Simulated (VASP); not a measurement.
# GW-BSE spectrum of Te2Mo, part 2 of 3

Wanted: the lowest vertical excitons of Te2Mo and its absorption. The cell has space group P6_3/mmc. The start is a cell from a database of measured crystal structures.

VASP 6.6.1, plane waves and PAW; the level of theory is named at each step.

So far. Step 2 (Ground state): The cell has a gap of 0.732 eV on mesh and path and a pressure of +2.6 GPa, which holds the misfit of the given cell and coordinates with this functional, and any error of cutoff, mesh and data sets. Spin-orbit coupling is left out, which can shift or reorder these edges. Forces of up to 0.17 eV/Å remain in these settings.

## Step 3: Empty bands

Level of this step: PBE, no spin polarisation; plane waves and PAW (Te_GW, Mo_sv_GW) (VASP).

The next step needs empty bands that the ground-state run didn't converge, so the Hamiltonian is diagonalised exactly for NBANDS bands, in a single step. LOPTICS writes the k-derivatives of the orbitals (WAVEDER), which give the long-wavelength limit of the screening.

INCAR

```
SYSTEM = Te2Mo
PREC = Accurate
ENCUT = 370
ISMEAR = 0
SIGMA = 0.01
LREAL = .FALSE.
GGA = PE
NBANDS = 344
LASPH = .TRUE.
ALGO = Exact
NELM = 1
LWAVE = .TRUE.
LCHARG = .FALSE.
LOPTICS = .TRUE.
NEDOS = 1000
CSHIFT = 0.1
```

POSCAR

```
Te2Mo
1.0
    3.5182000000      0.0000000000      0.0000000000
   -1.7591000000      3.0468505756      0.0000000000
    0.0000000000      0.0000000000     13.9736000000
Te Mo
4 2
Direct
    0.3333333333      0.6666666667      0.6210000000
    0.6666666667      0.3333333333      0.1210000000
    0.3333333333      0.6666666667      0.8790000000
    0.6666666667      0.3333333333      0.3790000000
    0.3333333333      0.6666666667      0.2500000000
    0.6666666667      0.3333333333      0.7500000000
```

KPOINTS

```
Automatic mesh
0
Gamma
6 6 2
0 0 0
```

PAW data sets: Te_GW and Mo_sv_GW (PBE family, release 64).

The run is started by

```
> mpirun -np 8 vasp_std
```

Log:

```text
[banner, memory and clock lines left out]
running    8 mpi-ranks, on    1 nodes
 distrk:  each k-point on    8 cores,    1 groups
 distr:  one band on    1 cores,    8 groups

 POSCAR found type information on POSCAR TeMo
 POSCAR found :  2 types and       6 ions
 [... a notice as in an earlier step ...]

 LDA part: xc-table for (Slater+PW92), standard interpolation
 found WAVECAR, reading the header
  number of bands has changed, file:    32 present:   344
  trying to continue reading WAVECAR, but it might fail
 POSCAR, INCAR and KPOINTS ok, starting setup
 FFT: planning ... GRIDC
 FFT: planning ... GRID_SOFT
 FFT: planning ... GRID
 reading WAVECAR
 random initialization beyond band           32
 the WAVECAR file was read successfully
 initial charge from wavefunction
 entering main loop
       N       E                     dE             d eps       ncg     rms          rms(c)
DIA:   1    -0.375828392395E+02   -0.37583E+02    0.00000E+00     0   0.000E+00
   1 F= -.37582839E+02 E0= -.37582839E+02  d E =-.211046E-58
 writing wavefunctions
 optical routines
 imaginary and real dielectric function
 recalculating local potential from charge density
 direction            1
 direction            2
 direction            3
```

It took 67 s on 8 MPI ranks of Intel Xeon Platinum 8259CL at 2.50GHz (Skylake/Cascade Lake), shared host; peak memory 3.4 GiB; 8 min of CPU time.

From OUTCAR (step 3):

```text
 Found     14 irreducible k-points:

   k-points           NKPTS =     14   k-points in BZ     NKDIM =     14   number of bands    NBANDS=    344

   NELECT =      52.0000    total number of electrons

 E-fermi :   8.2365

 k-point     1 :       0.0000    0.0000    0.0000
  band No.  band energies     occupation
    ...
     22       7.0650      2.00000
     23       7.0995      2.00000
     24       7.0995      2.00000
     25       7.8023      2.00000
     26       8.1244      2.00000
     27      11.0233      0.00000
     28      11.0233      0.00000
     29      11.1552      0.00000
     30      11.1552      0.00000
     31      11.2517      0.00000
    ...

 k-point     2 :       0.1667    0.0000    0.0000
  band No.  band energies     occupation
    ...
     22       6.6620      2.00000
     23       6.8902      2.00000
     24       7.1272      2.00000
     25       7.6784      2.00000
     26       7.8469      2.00000
     27       9.9254      0.00000
     28      10.1897      0.00000
     29      10.2188      0.00000
     30      10.4558      0.00000
     31      10.5090      0.00000
    ...

  Total        2.1989619      2.1989619      2.8660353      0.0000000     -0.0000000      0.0000000
  in kB       23.5205946     23.5205946     30.6557633      0.0000000     -0.0000000      0.0000000
  external PRESSURE =      25.8989842 kB  Pullay stress =       0.0000000 kB

 POSITION                                       TOTAL-FORCE (eV/Angst)
 -----------------------------------------------------------------------------------
     -0.00000      2.03123      8.67761         0.000000      0.000000     -0.170335
      1.75910      1.01562      1.69081         0.000000     -0.000000     -0.170335
     -0.00000      2.03123     12.28279        -0.000000      0.000000      0.170335
      1.75910      1.01562      5.29599         0.000000      0.000000      0.170335
     -0.00000      2.03123      3.49340        -0.000000     -0.000000      0.000000
      1.75910      1.01562     10.48020         0.000000      0.000000      0.000000
 -----------------------------------------------------------------------------------
    total drift:                               -0.000001      0.000000     -0.000000

  FREE ENERGIE OF THE ION-ELECTRON SYSTEM (eV)
  ---------------------------------------------------
  free  energy   TOTEN  =       -37.5828392395 eV

  energy  without entropy=      -37.5828392395  energy(sigma->0) =      -37.58283924

 plasma frequency squared (from intraband transitions) (eV^2)
  --------------------------------------------------------------------------------------
       0.000      -0.000       0.000
       0.000       0.000       0.000
       0.000       0.000       0.000

[... 9 parts as in an earlier step ...]

[... 4 further parts left out ...]
```

The gap is read on the k-mesh alone, so it is an upper bound where the band edges lie off the mesh.

A gap read on the k-mesh alone can miss the band edges.

This step gave:

| Property | Result |
| --- | --- |
| gap on the k-mesh | 0.8207 eV |
| least direct gap on the k-mesh | 1.039 eV |

WAVECAR now holds 344 bands for 52 electrons. Its independent-particle dielectric tensor has xx, yy, zz = 21.4, 21.4, 14.5 on this mesh, which isn't tested for convergence in mesh or bands and lacks local fields.

## Step 4: G0W0

This step: G0W0 on PBE, no spin polarisation; plane waves and PAW (Te_GW, Mo_sv_GW) (VASP 6.6.1).

G0W0 keeps orbitals and screening fixed and shifts each of the lowest NBANDSGW levels once. LWAVE keeps the quasiparticle levels in WAVECAR, and the W files hold the screened interaction for the next step.

INCAR

```
SYSTEM = Te2Mo
PREC = Accurate
ENCUT = 370
ISMEAR = 0
SIGMA = 0.01
LREAL = .FALSE.
GGA = PE
NBANDS = 344
LASPH = .TRUE.
ALGO = EVGW0
NELMGW = 1
ENCUTGW = 100
NOMEGA = 48
PRECFOCK = Fast
NBANDSGW = 40
LWAVE = .TRUE.
LCHARG = .FALSE.
```

POSCAR is that of step 3.

KPOINTS is that of step 3.

The run is started by

```
> mpirun -np 8 vasp_std
```

Log:

```text
[banner, memory and clock lines left out]
running    8 mpi-ranks, on    1 nodes
 distrk:  each k-point on    8 cores,    1 groups
 distr:  one band on    1 cores,    8 groups

 POSCAR found type information on POSCAR TeMo
 POSCAR found :  2 types and       6 ions
 [... a notice as in an earlier step ...]

|                                                                             |
|           W    W    AA    RRRRR   N    N  II  N    N   GGGG   !!!           |
|           W    W   A  A   R    R  NN   N  II  NN   N  G    G  !!!           |
|           W    W  A    A  R    R  N N  N  II  N N  N  G       !!!           |
|           W WW W  AAAAAA  RRRRR   N  N N  II  N  N N  G  GGG   !            |
|           WW  WW  A    A  R   R   N   NN  II  N   NN  G    G                |
|           W    W  A    A  R    R  N    N  II  N    N   GGGG   !!!           |
|                                                                             |
|     The default for ENCUTGWSOFT is different in this version of VASP.       |
|     please manually set ENCUTGWSOFT =100 in the INCAR file.                 |
|                                                                             |

 LDA part: xc-table for (Slater+PW92), standard interpolation
 found WAVECAR, reading the header
 POSCAR, INCAR and KPOINTS ok, starting setup
 FFT: planning ... GRIDC
 FFT: planning ... GRID_SOFT
 FFT: planning ... GRID
 reading WAVECAR
 the WAVECAR file was read successfully
 initial charge from wavefunction
 available memory per node:     68.64 GB, setting MAXMEM to     70283

 The Fermi energy was updated, please check that it is located mid-gap
 values below the HOMO (VB) or above the LUMO (CB) will cause erroneous energies
 E-fermi :   8.5348

 calculate exact exchange contribution
 the WAVEDER file was read successfully
|                                                                             |
|           W    W    AA    RRRRR   N    N  II  N    N   GGGG   !!!           |
|           W    W   A  A   R    R  NN   N  II  NN   N  G    G  !!!           |
|           W    W  A    A  R    R  N N  N  II  N N  N  G       !!!           |
|           W WW W  AAAAAA  RRRRR   N  N N  II  N  N N  G  GGG   !            |
|           WW  WW  A    A  R   R   N   NN  II  N   NN  G    G                |
|           W    W  A    A  R    R  N    N  II  N    N   GGGG   !!!           |
|                                                                             |
|     Automatic setting of frequency mesh for GW failed. Frequency mesh       |
|     properly not suitable for determining QP energies. Consider             |
|     increasing number of kpoints.                                           |
|                                                                             |

energies w=
    0.000    0.000    0.896    0.000    1.788    0.000    2.673    0.000
    3.548    0.000    4.411    0.000    5.259    0.000    6.093    0.000
    6.912    0.000    7.715    0.000    8.505    0.000    9.281    0.000
   10.047    0.000   10.802    0.000   11.551    0.000   12.296    0.000
   13.039    0.000   13.782    0.000   14.530    0.000   15.286    0.000
   16.053    0.000   16.835    0.000   17.636    0.000   18.463    0.000
   19.319    0.000   20.212    0.000   21.149    0.000   22.137    0.000
   23.188    0.000   24.312    0.000   25.525    0.000   26.842    0.000
   28.286    0.000   29.884    0.000   31.669    0.000   33.685    0.000
   35.987    0.000   38.653    0.000   41.784    0.000   45.524    0.000
   50.080    0.000   55.761    0.000   63.044    0.000   72.722    0.000
   86.193    0.000  106.195    0.000  138.902    0.000  201.793    0.000
 responsefunction array rank=     352
 LDA part: xc-table for (Slater+PW92), standard interpolation

 min. memory requirement per mpi rank    477.6 MB, per node   3821.0 MB

 allocating   6 responsefunctions rank=   352
 shmem allocating  48 responsefunctions rank=   352
 response function shared by NCSHMEM nodes    1
 Doing            6  frequencies on each core in blocks of           48
NQ=   1    0.0000    0.0000    0.0000,
|.........|.........|.........|.........|.........|.........|.........|.........
 performed       1575000 updates of chi_q(r,r)
 total number of BLAS operations       1364.59 Gflops
NQ=   2    0.1667    0.0000    0.0000,
|.........|.........|.........|.........|.........|.........|.........|.........
 performed       4416000 updates of chi_q(r,r)
 total number of BLAS operations       3825.38 Gflops
NQ=   3    0.3333    0.0000    0.0000,
|.........|.........|.........|.........|.........|.........|.........|.........
 performed       7257000 updates of chi_q(r,r)
 total number of BLAS operations       6468.95 Gflops
NQ=   4    0.5000    0.0000    0.0000,
|.........|.........|.........|.........|.........|.........|.........|.........
 performed       9383000 updates of chi_q(r,r)
 total number of BLAS operations       8458.53 Gflops
NQ=   5    0.1667    0.1667    0.0000,
|.........|.........|.........|.........|.........|.........|.........|.........
 performed      12224000 updates of chi_q(r,r)
 total number of BLAS operations      11071.18 Gflops
NQ=   6    0.3333    0.1667    0.0000,
|.........|.........|.........|.........|.........|.........|.........|.........
 performed      15396000 updates of chi_q(r,r)
 total number of BLAS operations      14109.12 Gflops
NQ=   7    0.3333    0.3333    0.0000,
|.........|.........|.........|.........|.........|.........|.........|.........
 performed      17247000 updates of chi_q(r,r)
 total number of BLAS operations      15810.94 Gflops
NQ=   8    0.0000    0.0000    0.5000,
|.........|.........|.........|.........|.........|.........|.........|.........
 performed      18822000 updates of chi_q(r,r)
 total number of BLAS operations      17118.08 Gflops
NQ=   9    0.1667    0.0000    0.5000,
|.........|.........|.........|.........|.........|.........|.........|.........
 performed      21663000 updates of chi_q(r,r)
 total number of BLAS operations      19504.64 Gflops
NQ=  10    0.3333    0.0000    0.5000,
|.........|.........|.........|.........|.........|.........|.........|.........
 performed      24504000 updates of chi_q(r,r)
 total number of BLAS operations      22257.86 Gflops
NQ=  11    0.5000    0.0000    0.5000,
|.........|.........|.........|.........|.........|.........|.........|.........
 performed      26630000 updates of chi_q(r,r)
 total number of BLAS operations      24224.24 Gflops
NQ=  12    0.1667    0.1667    0.5000,
|.........|.........|.........|.........|.........|.........|.........|.........
 performed      29471000 updates of chi_q(r,r)
 total number of BLAS operations      26883.34 Gflops
NQ=  13    0.3333    0.1667    0.5000,
|.........|.........|.........|.........|.........|.........|.........|.........
 performed      32643000 updates of chi_q(r,r)
 total number of BLAS operations      29956.50 Gflops
NQ=  14    0.3333    0.3333    0.5000,
|.........|.........|.........|.........|.........|.........|.........|.........
 performed      34494000 updates of chi_q(r,r)
 total number of BLAS operations      31569.16 Gflops
 resolving degeneracies of screened two electron integrals

 calculate QP shifts <psi_nk| G(iteration)W_0 |psi_nk>: iteration 1
 writing wavefunctions
 entering main loop
```

It took 21 min on 8 MPI ranks; peak memory 4 GiB; 2.5 h of CPU time.

From OUTCAR (step 4):

```text
 Found     14 irreducible k-points:

   k-points           NKPTS =     14   k-points in BZ     NKDIM =     72   number of bands    NBANDS=    344

   NELECT =      52.0000    total number of electrons

 E-fermi :   8.5348

 QP shifts <psi_nk| G(iteration)W_0 |psi_nk>: iteration 1
 for sc-GW calculations column KS-energies equals QP-energies in previous step
 and V_xc(KS)=  KS-energies - (<T + V_ion + V_H > + <T+V_H+V_ion>^1  + <V_x>^1)
 k-point   1 :       0.0000    0.0000    0.0000
  band No.  KS-energies  QP-energies   sigma(KS)   V_xc(KS)     V^pw_x(r,r')   Z            occupation Imag(sigma)
    ...
     23       7.0995       7.2090     -15.5984     -15.7453     -16.6198       0.7457       2.0000       0.2186
     24       7.0995       7.2090     -15.5984     -15.7453     -16.6198       0.7457       2.0000       0.2186
     25       7.8023       7.4402     -11.7025     -11.2373     -12.7588       0.7782       2.0000       0.1934
     26       8.1244       8.2468     -15.1655     -15.3304     -15.6233       0.7426       2.0000       0.1474
     27      11.0233      11.4044     -12.2543     -12.7503      -8.5907       0.7683       0.0000      -0.3165
     28      11.0233      11.4044     -12.2543     -12.7503      -8.5907       0.7683       0.0000      -0.3165
     29      11.1552      11.5284     -12.1556     -12.6404      -8.4277       0.7697       0.0000      -0.3271
     30      11.1552      11.5284     -12.1556     -12.6404      -8.4277       0.7697       0.0000      -0.3271
    ...

 k-point   2 :       0.1667    0.0000    0.0000
  band No.  KS-energies  QP-energies   sigma(KS)   V_xc(KS)     V^pw_x(r,r')   Z            occupation Imag(sigma)
    ...
     23       6.8902       6.6816     -12.9937     -12.7208     -14.2095       0.7644       2.0000       0.2308
     24       7.1272       7.1844     -14.8150     -14.8922     -15.8203       0.7401       2.0000       0.2354
     25       7.6784       7.7559     -14.8175     -14.9218     -15.5542       0.7434       2.0000       0.1861
     26       7.8469       7.5173     -11.7079     -11.2841     -12.7146       0.7778       2.0000       0.1860
     27       9.9254      10.3458     -13.0040     -13.5585      -9.4114       0.7582       0.0000      -0.2922
     28      10.1897      10.7067     -13.3828     -14.0613      -9.7622       0.7619       0.0000      -0.2793
     29      10.2188      10.6502     -13.4181     -13.9897      -9.6632       0.7548       0.0000      -0.3269
     30      10.4558      10.9510     -13.4846     -14.1351      -9.8054       0.7612       0.0000      -0.2933
    ...

 k-point   3 :       0.3333    0.0000    0.0000
  band No.  KS-energies  QP-energies   sigma(KS)   V_xc(KS)     V^pw_x(r,r')   Z            occupation Imag(sigma)
    ...
     23       6.8284       6.8172     -14.1827     -14.1676     -15.3108       0.7451       2.0000       0.2585
     24       7.0501       7.0554     -14.3587     -14.3659     -15.4030       0.7445       2.0000       0.2383
     25       7.2161       7.0941     -13.5496     -13.3879     -14.7188       0.7552       2.0000       0.2307
     26       7.3610       7.2914     -13.9743     -13.8819     -15.0290       0.7537       2.0000       0.2169
     27       9.2385       9.7544     -14.5298     -15.2259     -10.9380       0.7411       0.0000      -0.2722
     28       9.6158      10.1068     -14.4742     -15.1335     -10.9791       0.7446       0.0000      -0.2791
     29       9.8372      10.3637     -14.7540     -15.4639     -10.8836       0.7417       0.0000      -0.3261
     30       9.8488      10.3285     -14.3233     -14.9654     -10.7518       0.7469       0.0000      -0.2958
    ...

[... 8 parts as in an earlier step ...]

[... 5 further parts left out ...]
```

Numbers from this step:

| Property | Result |
| --- | --- |
| quasiparticle gap on the mesh | 1.100 eV |
| smallest direct quasiparticle gap on the mesh | 1.454 eV |
| gap of the starting orbitals on the mesh | 0.8207 eV |

GW takes the gap from 0.821 to 1.100 eV. The mesh misses a band edge: at the starting level the path gave a gap 0.09 eV smaller. Spin-orbit coupling is left out. The value holds for 344 bands, ENCUTGW = 100 eV and this mesh, and isn't shown to be converged in them. VASP warns that the automatic setting of its frequency mesh failed and advises more k points, so the value is in doubt.

## Going back to the frequency grid

The log of the run of step 4 holds a warning that should have been acted on:

```text
 -----------------------------------------------------------------------------
|                                                                             |
|           W    W    AA    RRRRR   N    N  II  N    N   GGGG   !!!           |
|           W    W   A  A   R    R  NN   N  II  NN   N  G    G  !!!           |
|           W    W  A    A  R    R  N N  N  II  N N  N  G       !!!           |
|           W WW W  AAAAAA  RRRRR   N  N N  II  N  N N  G  GGG   !            |
|           WW  WW  A    A  R   R   N   NN  II  N   NN  G    G                |
|           W    W  A    A  R    R  N    N  II  N    N   GGGG   !!!           |
|                                                                             |
|     Automatic setting of frequency mesh for GW failed. Frequency mesh       |
|     properly not suitable for determining QP energies. Consider             |
|     increasing number of kpoints.                                           |
|                                                                             |
 -----------------------------------------------------------------------------
```

NOMEGA = 48 has to cover frequencies up to 202 eV, and near 10 eV its points are 0.77 eV apart. Its first step, 0.90 eV, is too large beside a starting gap of 0.82 eV. The warning suggests more k points, but the grid itself can be refined on the same mesh. A coarse grid also brings a wide broadening, because the default CSHIFT goes as OMEGAMAX/NOMEGA, and that shifts the quasiparticle levels.

The rerun takes more frequencies, sets the end of the grid's dense part (OMEGAMAX), and fixes CSHIFT so that grid and broadening can be tested one at a time. After a fresh ground state and empty bands, the GW step runs with these changes:

```diff
-NOMEGA = 48
+NOMEGA = 384
+MAXMEM = 1400
+OMEGAMAX = 30
+CSHIFT = 0.2
```

MAXMEM only caps each rank's memory. Started by `mpirun -np 8 vasp_std`, it gives these band edges in OUTCAR:

```text
 k-point   1 :       0.0000    0.0000    0.0000
  band No.  KS-energies  QP-energies   sigma(KS)   V_xc(KS)     V^pw_x(r,r')   Z            occupation Imag(sigma)
    ...
     26       8.1244       8.2803     -15.1144     -15.3304     -15.6233       0.7221       2.0000       0.0172
    ...
 k-point   5 :       0.1667    0.1667    0.0000
  band No.  KS-energies  QP-energies   sigma(KS)   V_xc(KS)     V^pw_x(r,r')   Z            occupation Imag(sigma)
    ...
     27       8.9451       9.2478     -13.4012     -13.8139     -10.0852       0.7332       0.0000      -0.0403
```

The series that tests it:

| run | NOMEGA | OMEGAMAX (eV) | CSHIFT (eV) | spacing near 10 eV (eV) | grid warning | gap (eV) | wall time |
| --- | --- | --- | --- | --- | --- | --- | --- |
| first run | 48 | default | default | 0.77 | yes | 1.100 | 21 min |
| the same again | 48 | default | default | 0.77 | yes | 1.100 | 21 min |
| test | 192 | 30 | 0.4 | 0.30 | no | 0.980 | 22 min |
| test | 192 | 30 | 0.2 | 0.30 | no | 0.966 | 22 min |
| rerun | 384 | 30 | 0.2 | 0.15 | no | 0.967 | 21 min |

Doubling the grid from 192 to 384 points moves the gap by 2 meV, and the warning is gone. Halving the broadening from 0.4 to 0.2 eV moves it by 15 meV. The rerun is thus converged in the frequency integration to about 0.02 eV. Differences are taken before rounding. The first run was on 8 MPI ranks of Intel Xeon Platinum 8259CL at 2.50GHz (Skylake/Cascade Lake), shared host. The new runs used another build of VASP 6.6.1, on 8 MPI ranks of AMD EPYC (Zen 4) in a virtual machine, shared host.

The quasiparticle gap on this mesh is 0.97 eV, not 1.10 eV: the first grid put it 0.13 eV (14 %) too high. The GW correction to the starting gap is +0.15 eV in place of +0.28 eV. The smallest direct gap goes from 1.45 to 1.32 eV. Anything else that rests on VASP's first quasiparticle levels still carries the first grid's error. Convergence in the bands, the response cutoff and the k mesh is a separate matter, which this test doesn't settle.

[end of part 2 of 3]

[Lines on the potential files, build, host, timing and source positions are cut from VASP's logs without a mark.]

[Logs are printed without paths, hosts, clocks, repeated set-up lines and the standing remarks that a program may print on its own settings, such as how far it seeks lower states.]

[Hosts, paths, dates, database ids (printed as entryN), source tags and the programs' standing remarks are cut or masked in the printed files.]

[Pressures printed for these runs are not shown converged in the cutoff: they can be off by several GPa and have the wrong sign.]
